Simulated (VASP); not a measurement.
# AgBr (Bromargyrite): a GW gap and what it depends on, part 2 of 3

How far does the GW correction to the gap of AgBr (Bromargyrite) depend on the settings? The starting structure is a measured crystal structure from the Crystallography Open Database. Cell and atoms stay as given.

VASP 6.6.1.

Results so far: G0W0 (response cutoff 100 eV, 4×4×4 mesh) 1.76 eV; G0W0 (response cutoff 160 eV, 4×4×4 mesh) 1.84 eV.

**4. G0W0 (response cutoff 240 eV, 4×4×4 mesh)**

Level of this step: G0W0 on LDA; plane waves and PAW (Ag_GW, Br_GW) (VASP).

It reads the orbitals and their derivatives (WAVECAR and WAVEDER) of a run with the empty bands, which follows a ground-state run; neither is shown.

The input, INCAR:

```
SYSTEM = AgBr
PREC = Accurate
ENCUT = 300
ISMEAR = 0
SIGMA = 0.01
LREAL = .FALSE.
GGA = CA
NBANDS = 408
LASPH = .TRUE.
ALGO = EVGW0
NELMGW = 1
ENCUTGW = 240
NOMEGA = 40
PRECFOCK = Fast
NBANDSGW = 20
LWAVE = .FALSE.
LCHARG = .FALSE.
```

The input, POSCAR:

```
AgBr
1.0
    0.0000000000      2.8872500000      2.8872500000
    2.8872500000      0.0000000000      2.8872500000
    2.8872500000      2.8872500000      0.0000000000
Ag Br
1 1
Direct
    0.0000000000      0.0000000000      0.0000000000
    0.5000000000      0.5000000000      0.5000000000
```

The input, KPOINTS:

```
Automatic mesh
0
Gamma
4 4 4
0 0 0
```

The projector-augmented-wave data sets are Ag_GW and Br_GW (LDA family, release 64).

Started as:

```console
$ mpirun -np 4 vasp_std
```

The program printed:

```text
[banner, memory and clock lines left out]
running    4 mpi-ranks, on    1 nodes
[...]
|                                                                             |
|           W    W    AA    RRRRR   N    N  II  N    N   GGGG   !!!           |
|           W    W   A  A   R    R  NN   N  II  NN   N  G    G  !!!           |
|           W    W  A    A  R    R  N N  N  II  N N  N  G       !!!           |
|           W WW W  AAAAAA  RRRRR   N  N N  II  N  N N  G  GGG   !            |
|           WW  WW  A    A  R   R   N   NN  II  N   NN  G    G                |
|           W    W  A    A  R    R  N    N  II  N    N   GGGG   !!!           |
|                                                                             |
|     The default for ENCUTGWSOFT is different in this version of VASP.       |
|     please manually set ENCUTGWSOFT =240 in the INCAR file.                 |
|                                                                             |

 LDA part: xc-table for (Slater(with rela. corr.)+CA(PZ))
[...]
total number of BLAS operations       3501.39 Gflops
NQ=   4    0.2500    0.2500    0.0000,
|.........|.........|.........|.........|.........|.........|.........|.........
 performed       3713000 updates of chi_q(r,r)
 total number of BLAS operations       4966.66 Gflops
NQ=   5    0.5000    0.2500    0.0000,
|.........|.........|.........|.........|.........|.........|.........|.........
 performed       5151000 updates of chi_q(r,r)
 total number of BLAS operations       6920.55 Gflops
NQ=   6   -0.2500    0.2500    0.0000,
|.........|.........|.........|.........|.........|.........|.........|.........
 performed       6426000 updates of chi_q(r,r)
 total number of BLAS operations       8611.03 Gflops
NQ=   7    0.5000    0.5000    0.0000,
|.........|.........|.........|.........|.........|.........|.........|.........
 performed       7244000 updates of chi_q(r,r)
 total number of BLAS operations       9722.76 Gflops
NQ=   8   -0.2500    0.5000    0.2500,
|.........|.........|.........|.........|.........|.........|.........|.........
 performed       8323000 updates of chi_q(r,r)
 total number of BLAS operations      11077.41 Gflops
 resolving degeneracies of screened two electron integrals

 calculate QP shifts <psi_nk| G(iteration)W_0 |psi_nk>: iteration 1
 entering main loop
[key lines of the parts left out:]
E-fermi :   3.5167
```

Run time: 95 s. Hardware: 4 MPI ranks of Intel Xeon 6975P-C (Granite Rapids), shared host; peak memory 1.4 GiB.

From OUTCAR (step 4):

```text
 QP shifts <psi_nk| G(iteration)W_0 |psi_nk>: iteration 1
 for sc-GW calculations column KS-energies equals QP-energies in previous step
 and V_xc(KS)=  KS-energies - (<T + V_ion + V_H > + <T+V_H+V_ion>^1  + <V_x>^1)
 k-point   1 :       0.0000    0.0000    0.0000
  band No.  KS-energies  QP-energies   sigma(KS)   V_xc(KS)     V^pw_x(r,r')   Z            occupation Imag(sigma)
    ...
      6       0.5292      -1.0541     -16.7302     -14.4687     -21.0457       0.7001       2.0000       0.0902
      7       1.4588       0.4961     -14.5101     -13.2023     -16.4878       0.7362       2.0000      -0.2698
      8       1.4588       0.4961     -14.5101     -13.2023     -16.4878       0.7362       2.0000      -0.2698
      9       1.4588       0.4961     -14.5101     -13.2023     -16.4878       0.7362       2.0000      -0.2698
     10       3.7072       3.9956      -9.9104     -10.2740      -5.7063       0.7932       0.0000      -0.3200
     11      13.1459      13.4710      -9.6392     -10.0599      -4.8541       0.7728       0.0000      -0.3215
     12      13.1459      13.4710      -9.6392     -10.0599      -4.8541       0.7728       0.0000      -0.3215
     13      13.1459      13.4710      -9.6392     -10.0599      -4.8541       0.7728       0.0000      -0.3215
    ...

[... 1 part as in an earlier step ...]

[... 2 further parts left out ...]
[key lines of the parts left out:]
E-fermi :   3.5167
```

G0W0 (response cutoff 240 eV, 4×4×4 mesh): the quasiparticle gap on this mesh is 1.893 eV, +1.512 eV from the LDA gap on the same points, with 408 bands.

**5. GW0 with iterated eigenvalues (response cutoff 160 eV, 4×4×4 mesh)**

It reads the orbitals and their derivatives (WAVECAR and WAVEDER) of a run with the empty bands, which follows a ground-state run; neither is shown.

Changes to INCAR since step 4:

```diff
@@ -7,7 +7,7 @@
 GGA = CA
-NBANDS = 408
+NBANDS = 224
 LASPH = .TRUE.
 ALGO = EVGW0
-NELMGW = 1
-ENCUTGW = 240
+NELMGW = 4
+ENCUTGW = 160
 NOMEGA = 40
```

POSCAR is that of step 4.

KPOINTS is that of step 4.

Started as:

```console
$ mpirun -np 4 vasp_std
```

The program printed:

```text
[banner, memory and clock lines left out]
running    4 mpi-ranks, on    1 nodes
[...]
[... a notice as in an earlier step ...]

 LDA part: xc-table for (Slater(with rela. corr.)+CA(PZ))
 , standard interpolation
 found WAVECAR, reading the header
 POSCAR, INCAR and KPOINTS ok, starting setup
[...]
reading WAVECAR
 the WAVECAR file was read successfully
 initial charge from wavefunction
 available memory per node:     64.85 GB, setting MAXMEM to     66409

 The Fermi energy was updated, please check that it is located mid-gap
 values below the HOMO (VB) or above the LUMO (CB) will cause erroneous energies
 E-fermi :   3.5167

 calculate exact exchange contribution
 the WAVEDER file was read successfully
 [... a notice as in an earlier step ...]

energies w=
    0.000    0.000    0.448    0.000    0.893    0.000    1.333    0.000
    1.766    0.000    2.190    0.000    2.605    0.000    3.010    0.000
    3.406    0.000    3.795    0.000    4.176    0.000    4.553    0.000
[...]
total number of BLAS operations        575.68 Gflops
NQ=   4    0.2500    0.2500    0.0000,
|.........|.........|.........|.........|.........|.........|.........|.........
 performed       2019000 updates of chi_q(r,r)
 total number of BLAS operations        795.89 Gflops
NQ=   5    0.5000    0.2500    0.0000,
|.........|.........|.........|.........|.........|.........|.........|.........
 performed       2804000 updates of chi_q(r,r)
 total number of BLAS operations       1108.30 Gflops
NQ=   6   -0.2500    0.2500    0.0000,
|.........|.........|.........|.........|.........|.........|.........|.........
 performed       3499000 updates of chi_q(r,r)
 total number of BLAS operations       1372.79 Gflops
NQ=   7    0.5000    0.5000    0.0000,
|.........|.........|.........|.........|.........|.........|.........|.........
 performed       3943000 updates of chi_q(r,r)
 total number of BLAS operations       1548.17 Gflops
NQ=   8   -0.2500    0.5000    0.2500,
|.........|.........|.........|.........|.........|.........|.........|.........
 performed       4531000 updates of chi_q(r,r)
 total number of BLAS operations       1784.26 Gflops
 resolving degeneracies of screened two electron integrals

 calculate QP shifts <psi_nk| G(iteration)W_0 |psi_nk>: iteration 4
 entering main loop
```

Run time: 2.1 min. Hardware: 4 MPI ranks; peak memory 0.86 GiB.

Parts of OUTCAR (step 5):

```text
 QP shifts <psi_nk| G(iteration)W_0 |psi_nk>: iteration 2
 k-point   1 :       0.0000    0.0000    0.0000
  band No. old QP-enery  QP-energies   sigma(KS)   T+V_ion+V_H  V^pw_x(r,r')   Z            occupation Imag(sigma)
    ...
      6      -0.8670      -1.2193     -16.3681      14.9978     -21.0457       0.7001       2.0000       0.4273
      7       0.6541       0.4565     -14.2715      14.6611     -16.4878       0.7471       2.0000       0.1876
      8       0.6541       0.4565     -14.2715      14.6611     -16.4878       0.7471       2.0000       0.1876
      9       0.6541       0.4565     -14.2715      14.6611     -16.4878       0.7471       2.0000       0.1876
     10       4.1435       4.1871      -9.7831      13.9812      -5.7063       0.7986       0.0000      -0.1009
     11      13.5775      13.6507      -9.5343      23.2058      -4.8541       0.7786       0.0000      -0.2077
     12      13.5775      13.6507      -9.5343      23.2058      -4.8541       0.7786       0.0000      -0.2077
     13      13.5775      13.6507      -9.5343      23.2058      -4.8541       0.7786       0.0000      -0.2077
    ...

 QP shifts <psi_nk| G(iteration)W_0 |psi_nk>: iteration 3
 k-point   1 :       0.0000    0.0000    0.0000
  band No. old QP-enery  QP-energies   sigma(KS)   T+V_ion+V_H  V^pw_x(r,r')   Z            occupation Imag(sigma)
    ...
      6      -1.2193      -1.3088     -16.3451      14.9978     -21.0457       0.6996       2.0000       0.4328
      7       0.4565       0.4071     -14.2707      14.6611     -16.4878       0.7483       2.0000       0.1856
      8       0.4565       0.4071     -14.2707      14.6611     -16.4878       0.7483       2.0000       0.1856
      9       0.4565       0.4071     -14.2707      14.6611     -16.4878       0.7483       2.0000       0.1856
     10       4.1871       4.1899      -9.7907      13.9812      -5.7063       0.7997       0.0000      -0.1018
     11      13.6507      13.6610      -9.5418      23.2058      -4.8541       0.7790       0.0000      -0.2081
     12      13.6507      13.6610      -9.5418      23.2058      -4.8541       0.7790       0.0000      -0.2081
     13      13.6507      13.6610      -9.5418      23.2058      -4.8541       0.7790       0.0000      -0.2081
    ...

 QP shifts <psi_nk| G(iteration)W_0 |psi_nk>: iteration 4
 k-point   1 :       0.0000    0.0000    0.0000
  band No. old QP-enery  QP-energies   sigma(KS)   T+V_ion+V_H  V^pw_x(r,r')   Z            occupation Imag(sigma)
    ...
      6      -1.3088      -1.3315     -16.3392      14.9978     -21.0457       0.6989       2.0000       0.4344
      7       0.4071       0.3944     -14.2710      14.6611     -16.4878       0.7482       2.0000       0.1852
      8       0.4071       0.3944     -14.2710      14.6611     -16.4878       0.7482       2.0000       0.1852
      9       0.4071       0.3944     -14.2710      14.6611     -16.4878       0.7482       2.0000       0.1852
     10       4.1899       4.1891      -9.7924      13.9812      -5.7063       0.7999       0.0000      -0.1018
     11      13.6610      13.6621      -9.5434      23.2058      -4.8541       0.7792       0.0000      -0.2083
     12      13.6610      13.6621      -9.5434      23.2058      -4.8541       0.7792       0.0000      -0.2083
     13      13.6610      13.6621      -9.5434      23.2058      -4.8541       0.7792       0.0000      -0.2083
    ...

[... 3 parts as in an earlier step ...]

[... 1 further part left out ...]
[key lines of the parts left out:]
E-fermi :   3.5167
```

GW0 with iterated eigenvalues (response cutoff 160 eV, 4×4×4 mesh): the quasiparticle gap on this mesh is 2.160 eV, +1.779 eV from the LDA gap on the same points, with 224 bands.

**6. G0W0 (response cutoff 100 eV, 5×5×5 mesh)**

It reads the orbitals and their derivatives (WAVECAR and WAVEDER) of a run with the empty bands, which follows a ground-state run; neither is shown.

Changes to INCAR since step 5:

```diff
@@ -7,7 +7,7 @@
 GGA = CA
-NBANDS = 224
+NBANDS = 112
 LASPH = .TRUE.
 ALGO = EVGW0
-NELMGW = 4
-ENCUTGW = 160
+NELMGW = 1
+ENCUTGW = 100
 NOMEGA = 40
```

POSCAR is that of step 5.

The input, KPOINTS:

```
Automatic mesh
0
Gamma
5 5 5
0 0 0
```

Started as:

```console
$ mpirun -np 4 vasp_std
```

The program printed:

```text
[banner, memory and clock lines left out]
running    4 mpi-ranks, on    1 nodes
[...]
[... a notice as in an earlier step ...]

 LDA part: xc-table for (Slater(with rela. corr.)+CA(PZ))
 , standard interpolation
 found WAVECAR, reading the header
 POSCAR, INCAR and KPOINTS ok, starting setup
[...]
reading WAVECAR
 the WAVECAR file was read successfully
 initial charge from wavefunction
 available memory per node:     69.38 GB, setting MAXMEM to     71045

 The Fermi energy was updated, please check that it is located mid-gap
 values below the HOMO (VB) or above the LUMO (CB) will cause erroneous energies
 E-fermi :   3.4413

 calculate exact exchange contribution
 the WAVEDER file was read successfully
 [... a notice as in an earlier step ...]

energies w=
    0.000    0.000    0.377    0.000    0.752    0.000    1.123    0.000
    1.487    0.000    1.845    0.000    2.194    0.000    2.535    0.000
    2.869    0.000    3.196    0.000    3.518    0.000    3.835    0.000
[...]
total number of BLAS operations        257.12 Gflops
NQ=   6   -0.4000    0.2000    0.0000,
|.........|.........|.........|.........|.........|.........|.........|.........
 performed       3308000 updates of chi_q(r,r)
 total number of BLAS operations        327.27 Gflops
NQ=   7   -0.2000    0.2000    0.0000,
|.........|.........|.........|.........|.........|.........|.........|.........
 performed       3920000 updates of chi_q(r,r)
 total number of BLAS operations        383.37 Gflops
NQ=   8    0.4000    0.4000    0.0000,
|.........|.........|.........|.........|.........|.........|.........|.........
 performed       4398000 updates of chi_q(r,r)
 total number of BLAS operations        431.35 Gflops
NQ=   9   -0.4000    0.4000    0.0000,
|.........|.........|.........|.........|.........|.........|.........|.........
 performed       5010000 updates of chi_q(r,r)
 total number of BLAS operations        490.65 Gflops
NQ=  10   -0.4000    0.4000    0.2000,
|.........|.........|.........|.........|.........|.........|.........|.........
 performed       5756000 updates of chi_q(r,r)
 total number of BLAS operations        556.53 Gflops
 resolving degeneracies of screened two electron integrals

 calculate QP shifts <psi_nk| G(iteration)W_0 |psi_nk>: iteration 1
 entering main loop
```

Run time: 39 s. Hardware: 4 MPI ranks; peak memory 0.72 GiB; 2.3 min of CPU time.

Parts of OUTCAR (step 6):

```text
 QP shifts <psi_nk| G(iteration)W_0 |psi_nk>: iteration 1
 for sc-GW calculations column KS-energies equals QP-energies in previous step
 and V_xc(KS)=  KS-energies - (<T + V_ion + V_H > + <T+V_H+V_ion>^1  + <V_x>^1)
 k-point   1 :       0.0000    0.0000    0.0000
  band No.  KS-energies  QP-energies   sigma(KS)   V_xc(KS)     V^pw_x(r,r')   Z            occupation Imag(sigma)
    ...
      6       0.5286      -0.7081     -16.2321     -14.4695     -21.0362       0.7016       2.0000       0.3246
      7       1.4445       0.8843     -13.9581     -13.2023     -16.4223       0.7412       2.0000       0.2092
      8       1.4445       0.8843     -13.9581     -13.2023     -16.4223       0.7412       2.0000       0.2092
      9       1.4445       0.8843     -13.9581     -13.2023     -16.4223       0.7412       2.0000       0.2092
     10       3.7046       4.2916      -9.5399     -10.2751      -5.8585       0.7984       0.0000      -0.0446
     11      13.1421      13.6832      -9.3662     -10.0624      -4.8659       0.7772       0.0000      -0.1765
     12      13.1421      13.6832      -9.3662     -10.0624      -4.8659       0.7772       0.0000      -0.1765
     13      13.1421      13.6832      -9.3662     -10.0624      -4.8659       0.7772       0.0000      -0.1765
    ...

[... 1 part as in an earlier step ...]

[... 2 further parts left out ...]
[key lines of the parts left out:]
E-fermi :   3.4413
```

G0W0 (response cutoff 100 eV, 5×5×5 mesh): the quasiparticle gap on this mesh is 1.880 eV, +1.354 eV from the LDA gap on the same points, with 112 bands.

**Rerun on a finer frequency grid**

The log of the run of step 4 holds a warning that should have been acted on:

```text
 -----------------------------------------------------------------------------
|                                                                             |
|           W    W    AA    RRRRR   N    N  II  N    N   GGGG   !!!           |
|           W    W   A  A   R    R  NN   N  II  NN   N  G    G  !!!           |
|           W    W  A    A  R    R  N N  N  II  N N  N  G       !!!           |
|           W WW W  AAAAAA  RRRRR   N  N N  II  N  N N  G  GGG   !            |
|           WW  WW  A    A  R   R   N   NN  II  N   NN  G    G                |
|           W    W  A    A  R    R  N    N  II  N    N   GGGG   !!!           |
|                                                                             |
|     Automatic setting of frequency mesh for GW failed. Frequency mesh       |
|     properly not suitable for determining QP energies. Consider             |
|     increasing number of kpoints.                                           |
|                                                                             |
 -----------------------------------------------------------------------------
```

With NOMEGA = 40 and the range left to VASP, the grid reaches 268 eV, and near 10 eV its points lie 0.74 eV apart. Its first step, 0.33 eV, is too large beside a starting gap of 0.38 eV. The warning suggests more k points, but the grid itself can be refined on the same mesh. Unless CSHIFT is set, fewer frequencies also mean a wider broadening of the response, and a wide broadening shifts the quasiparticle levels.

The cure is more frequencies, with the end of the grid's dense part (OMEGAMAX) set by hand. CSHIFT is fixed as well, or the broadening would change with every grid. After a fresh ground state and empty bands, the GW step runs with these changes:

```diff
-NOMEGA = 40
+NOMEGA = 384
+MAXMEM = 1400
+OMEGAMAX = 30
+CSHIFT = 0.2
```

MAXMEM only caps each rank's memory. Started by `mpirun -np 12 vasp_std`, it gives these band edges in OUTCAR:

```text
 k-point   3 :       0.5000    0.0000    0.0000
  band No.  KS-energies  QP-energies   sigma(KS)   V_xc(KS)     V^pw_x(r,r')   Z            occupation Imag(sigma)
    ...
      9       3.3262       2.2259     -16.2005     -14.7366     -18.8047       0.7517       2.0000       0.0251
    ...
 k-point   1 :       0.0000    0.0000    0.0000
  band No.  KS-energies  QP-energies   sigma(KS)   V_xc(KS)     V^pw_x(r,r')   Z            occupation Imag(sigma)
    ...
     10       3.7072       4.0938      -9.7849     -10.2740      -5.7063       0.7905       0.0000      -0.0479
```

One finer run alone wouldn't show convergence, so it is part of a series:

| run | NOMEGA | OMEGAMAX (eV) | CSHIFT (eV) | spacing near 10 eV (eV) | grid warning | gap (eV) | wall time |
| --- | --- | --- | --- | --- | --- | --- | --- |
| first run | 40 | default | default | 0.74 | yes | 1.893 | 95 s |
| the same again | 40 | default | default | 0.74 | yes | 1.893 | 1.8 min |
| test | 192 | 30 | 0.4 | 0.13 | no | 1.893 | 2.7 min |
| test | 192 | 30 | 0.2 | 0.13 | no | 1.878 | 2.6 min |
| rerun | 384 | 30 | 0.2 | 0.15 | no | 1.868 | 3.7 min |

Doubling the grid from 192 to 384 points moves the gap by 11 meV, and the warning is gone. By the logs the larger grid is no finer near 10 eV, so it doesn't test the spacing there. Halving the broadening from 0.4 to 0.2 eV moves it by 15 meV. Apart from that spacing, that leaves about 0.03 eV of doubt from the frequency integration. Differences are taken before rounding. The first run was on 4 MPI ranks of Intel Xeon 6975P-C (Granite Rapids), shared host. The new runs used another build of VASP 6.6.1, on 12 MPI ranks of AMD EPYC (Zen 3) in a virtual machine, shared host.

Each of these GW runs was repeated in this way:

| run | first gap (eV) | rerun (eV) | change (eV) | direct gap (eV) | NOMEGA | last doubling (eV) | wall time, on various hosts |
| --- | --- | --- | --- | --- | --- | --- | --- |
| G0W0 on LDA, 112 bands, ENCUTGW 100 eV, 4×4×4 mesh | 1.761 | 1.736 | -0.025 | 3.420 → 3.382 | 40 → 384 | -0.004 | 17 s (4 ranks) → 44 s (4 ranks) |
| G0W0 on LDA, 224 bands, ENCUTGW 160 eV, 4×4×4 mesh | 1.837 | 1.824 | -0.013 | 3.489 → 3.441 | 40 → 384 | -0.002 | 35 s (4 ranks) → 4.5 min (8 ranks) |
| evGW0 on LDA, 224 bands, ENCUTGW 160 eV, 4×4×4 mesh (step 5) | 2.160 | 2.141 | -0.019 | 3.795 → 3.740 | 40 → 384 | -0.005 | 2.1 min (4 ranks) → 7 min (8 ranks) |
| G0W0 on LDA, 408 bands, ENCUTGW 240 eV, 4×4×4 mesh (step 4) | 1.893 | 1.868 | -0.026 | 3.500 → 3.492 | 40 → 384 | -0.011 | 95 s (4 ranks) → 3.7 min (12 ranks) |
| G0W0 on LDA, 112 bands, ENCUTGW 100 eV, 5×5×5 mesh (step 6) | 1.880 | 1.885 | +0.005 | 3.407 → 3.398 | 40 → 384 | -0.004 | 39 s (4 ranks) → 1.8 min (8 ranks) |

The gaps move by -0.03 to 0.00 eV, and the reruns' values replace the first ones. The error isn't the same in every run: differences between these gaps change by up to 0.03 eV, so comparisons between the runs should be read from the reruns too. Any other number above that rests on the quasiparticle levels is still that of the coarse grid. Convergence in the bands, the response cutoff and the k mesh is a separate matter, which this test doesn't settle.

(Part 2 of 3 ends here.)

[Lines on the potential files, build, host, timing and source positions are cut from VASP's logs without a mark.]

[Logs are printed without paths, hosts, clocks, repeated set-up lines and the standing remarks that a program may print on its own settings, such as how far it seeks lower states.]

[Hosts, paths, dates, database ids (printed as entryN), source tags and the programs' standing remarks are cut or masked in the printed files.]
